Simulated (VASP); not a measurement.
# TaN (Fm-3m) in VASP: a series of runs, part 2 of 2

VASP 6.6.1. The steps go on from the part before.

## (4) Vibrations by perturbation theory, PBEsol

This run uses another cell than the first one, of 9.97 Å³/atom, 0.961 times its volume.

The input, INCAR:

```
SYSTEM = TaN
  PREC = Accurate
  ENCUT = 520
  EDIFF = 1E-8
  ISMEAR = -1
  SIGMA = 0.15
  LREAL = .False.
  LASPH = .True.
  NELM = 80
  ALGO = Normal
  ISIF = 2
  LWAVE = .False.
  LCHARG = .True.
  GGA = PS
  IBRION = 8
  NSW = 1
```

The input, KPOINTS:

```
Automatic mesh
0
Gamma
  16 16 16
  0 0 0
```

The input, POSCAR:

```
TaN
1.0
    0.0000000000      2.1520124086      2.1520124086
    2.1520124086      0.0000000000      2.1520124086
    2.1520124086      2.1520124086      0.0000000000
Ta N
1 1
Direct
    0.5000000000      0.5000000000      0.5000000000
    0.0000000000      0.0000000000      0.0000000000
```

Potentials or basis: VASP PAW PBE potentials, release 64 (Ta_pv, N).

Run with:

```console
cat potpaw_PBE.64/Ta_pv/POTCAR potpaw_PBE.64/N/POTCAR > POTCAR
mpirun -np 1 vasp_std > vasp.out
```

OUTCAR:

```text
SYSTEM = TaN
   PREC = Accurate
   ENCUT = 520
   EDIFF = 1E-8
   ISMEAR = -1
   LREAL = .False.
   LASPH = .True.
   NELM = 80
   ISIF = 2
   GGA = PS
   IBRION = 8
   NSW = 1

 ion  position               nearest neighbor table
   1  0.500  0.500  0.500-   2 2.15   2 2.15   2 2.15   2 2.15   2 2.15   2 2.15
   2  0.000  0.000  0.000-   1 2.15   1 2.15   1 2.15   1 2.15   1 2.15   1 2.15

  LATTYP: Found a face centered cubic cell.
 ALAT       =     4.3040248172

  Lattice vectors:

 A1 = (   0.0000000000,   2.1520124086,   2.1520124086)
 A2 = (   2.1520124086,   0.0000000000,   2.1520124086)
 A3 = (   2.1520124086,   2.1520124086,   0.0000000000)

Analysis of symmetry for initial positions (statically):
=====================================================================
 Subroutine PRICEL returns:
 Original cell was already a primitive cell.

 Routine SETGRP: Setting up the symmetry group for a
 face centered cubic supercell.

 Subroutine GETGRP returns: Found 48 space group operations
 (whereof 48 operations were pure point group operations)
 out of a pool of 48 trial point group operations.

The static configuration has the point symmetry O_h .

Analysis of symmetry for dynamics (positions and initial velocities):
=====================================================================
 Subroutine PRICEL returns:
 Original cell was already a primitive cell.

 Routine SETGRP: Setting up the symmetry group for a
 face centered cubic supercell.

 Subroutine GETGRP returns: Found 48 space group operations
[... 545 lines left out ...]
    total drift:                                0.000000     -0.000000     -0.000000

  FREE ENERGIE OF THE ION-ELECTRON SYSTEM (eV)
  ---------------------------------------------------
  free  energy   TOTEN  =       -23.1717144452 eV

  energy  without entropy=      -23.1145924536  energy(sigma->0) =      -23.14315345

[... ionic steps 2 to 3 ...]

--------------------------------------- Ionic step        4  -------------------------------------------

------------------------ aborting loop because EDIFF is reached ----------------------------------------

[... ionic steps 5 to 6 ...]

--------------------------------------- Ionic step        7  -------------------------------------------

 Free energy of the ion-electron system (eV)
  ---------------------------------------------------
  ---------------------------------------------------
  free energy    TOTEN  =        -0.23473532 eV

  energy without entropy =       -0.23473532

------------------------ aborting loop because EDIFF is reached ----------------------------------------

 INTERNAL STRAIN TENSOR  FOR ION    2  DIRECTION 1   (eV/Angst):
 -----------------------------------------------------------------------------
     0.05272 -0.00000  0.00000
    -0.00000 -0.02465  0.00000
     0.00000  0.00000 -0.02465

 INTERNAL STRAIN TENSOR FOR ION    2 for displacements in x,y,z  (eV/Angst):
          X           Y           Z          XY          YZ          ZX
  --------------------------------------------------------------------------------
  x     0.00000     0.00000     0.00000     0.00000     0.00000     0.00000
  y     0.00000     0.00000     0.00000     0.00000     0.00000     0.00000
  z     0.00000     0.00000     0.00000     0.00000     0.00000     0.00000

 SECOND DERIVATIVES (NOT SYMMETRIZED)
 ------------------------------------
               1X          1Y          1Z          2X          2Y          2Z
  1X   -10.859026    0.000000    0.000000   10.859026    0.000000    0.000000
  1Y     0.000000  -10.859026    0.000000    0.000000   10.859026    0.000000
  1Z     0.000000    0.000000  -10.859026    0.000000    0.000000   10.859026
  2X    10.859167    0.000000    0.000000  -10.859167    0.000000    0.000000
  2Y     0.000000   10.859167    0.000000    0.000000  -10.859167    0.000000
  2Z     0.000000    0.000000   10.859167    0.000000    0.000000  -10.859167

 Eigenvectors and eigenvalues of the dynamical matrix
 ----------------------------------------------------

   1 f  =   14.290679 THz    89.790985 2PiTHz  476.685746 cm-1    59.101474 meV
             X         Y         Z           dx          dy          dz
      2.152012  2.152012  2.152012     0.000000    0.267989    0.000000
      0.000000  0.000000  0.000000     0.000000   -0.963422    0.000000
[... 21 lines left out ...]
   6 f/i=    0.000024 THz     0.000151 2PiTHz    0.000801 cm-1     0.000099 meV
             X         Y         Z           dx          dy          dz
      2.152012  2.152012  2.152012     0.000000   -0.963422    0.000000
      0.000000  0.000000  0.000000     0.000000   -0.267989    0.000000

--------------------------------------------------------------------------------------------------------

 ELASTIC MODULI CONTR FROM IONIC RELAXATION (kBar)
 Direction    XX          YY          ZZ          XY          YZ          ZX
 --------------------------------------------------------------------------------
 XX           0.0000      0.0000      0.0000      0.0000      0.0000      0.0000
 YY           0.0000      0.0000      0.0000      0.0000      0.0000      0.0000
 ZZ           0.0000      0.0000      0.0000      0.0000      0.0000      0.0000
 XY           0.0000      0.0000      0.0000      0.0000      0.0000      0.0000
 YZ           0.0000      0.0000      0.0000      0.0000      0.0000      0.0000
 ZX           0.0000      0.0000      0.0000      0.0000      0.0000      0.0000
 --------------------------------------------------------------------------------
```

OSZICAR:

```text
N       E                     dE             d eps       ncg     rms          rms(c)
DAV:   1     0.876601245579E+02    0.87660E+02   -0.93757E+03  3488   0.143E+03
DAV:   2    -0.222549966787E+02   -0.10992E+03   -0.10408E+03  3976   0.342E+02
DAV:   3    -0.259160668620E+02   -0.36611E+01   -0.35348E+01  4368   0.566E+01
DAV:   4    -0.259664619842E+02   -0.50395E-01   -0.48650E-01  3928   0.555E+00
[... 51 lines left out ...]
RMM:  10    -0.234735261835E+00   -0.49277E-08   -0.20424E-07 15652   0.201E-04    0.122E-05
RMM:  11    -0.234735338565E+00   -0.76730E-07   -0.88876E-08 15887   0.931E-05    0.321E-06
RMM:  12    -0.234735325168E+00    0.13397E-07   -0.66260E-08 15415   0.625E-05    0.123E-06
RMM:  13    -0.234735321470E+00    0.36985E-08   -0.79013E-08 10893   0.519E-05    0.263E-07
 Linear response finished
```

stdout:

```text
POSCAR found type information on POSCAR TaN
 POSCAR found :  2 types and       2 ions
 scaLAPACK will be used
 -----------------------------------------------------------------------------
|                                                                             |
|                                                                             |
|     You enforced a specific xc type in the INCAR file but a different [...] |
[... 32 lines left out ...]
 Linear response reoptimize wavefunctions to high precision
 Linear response DOF=           2
 Linear response progress:
 first order change of Fermi-energy   0.28119E-03
 force on displaced ion       1 direction 1 : -10.859   0.000   0.000
 Linear response progress:
 first order change of Fermi-energy  -0.76270E-04
 force on displaced ion       2 direction 1 : -10.859   0.000   0.000
 Linear response finished
```

It took 3.4 min on 1 thread of AMD EPYC 9R45 (Zen 5), shared host; peak memory 0.3 GiB.

What came out:

* Highest phonon frequency at Γ, LO-TO splitting left out: 477 cm⁻¹

Phonon frequencies in cm⁻¹ (negative: imaginary):
```tsv
q point	frequencies
(0.000, 0.000, 0.000)	0 0 0 477 477 477
```

Caveat: the cell wasn't relaxed at this level first, which shifts response properties; the PAW data sets were made with another functional, which shifts forces and pressure a little; spin-orbit coupling is left out, which moves the levels of the heavy elements.

Checking the settings:

There is a warning in the output of one of the VASP runs behind these results (TaN, PBEsol, 16×16×16 mesh):

```
Your highest band is occupied at some k-points! Unless you are
performing a calculation for an insulator or semiconductor, without
unoccupied bands, you have included TOO FEW BANDS!! Please increase
the parameter NBANDS in file INCAR to ensure that the highest band
is unoccupied at all k-points. It is always recommended to include
a few unoccupied bands to accelerate the convergence of
molecular-dynamics runs (even for insulators or semiconductors),
since the presence of unoccupied bands improves wavefunction
prediction and helps to suppress 'band-crossings'.
```

With 12 bands the highest one wasn't always empty. A run without an empty band can't tell whether further states should be occupied, and if they should, its results are off.

The run was repeated with this line in the INCAR, all else as before:

```
NBANDS = 18
```

The warning no longer appears.

|  | first run | second run |
| --- | --- | --- |
| lowest mode of the calculated cell (cm⁻¹) | 0 | 0 |
| highest mode of the calculated cell (cm⁻¹) | 477 | 477 |

Here the values hardly move, which could only be known by checking.

Both runs used VASP 6.6.1, the later one in a build with local bug fixes. The second took 198 s on one core of an Intel Xeon 6975P-C, on a shared host.
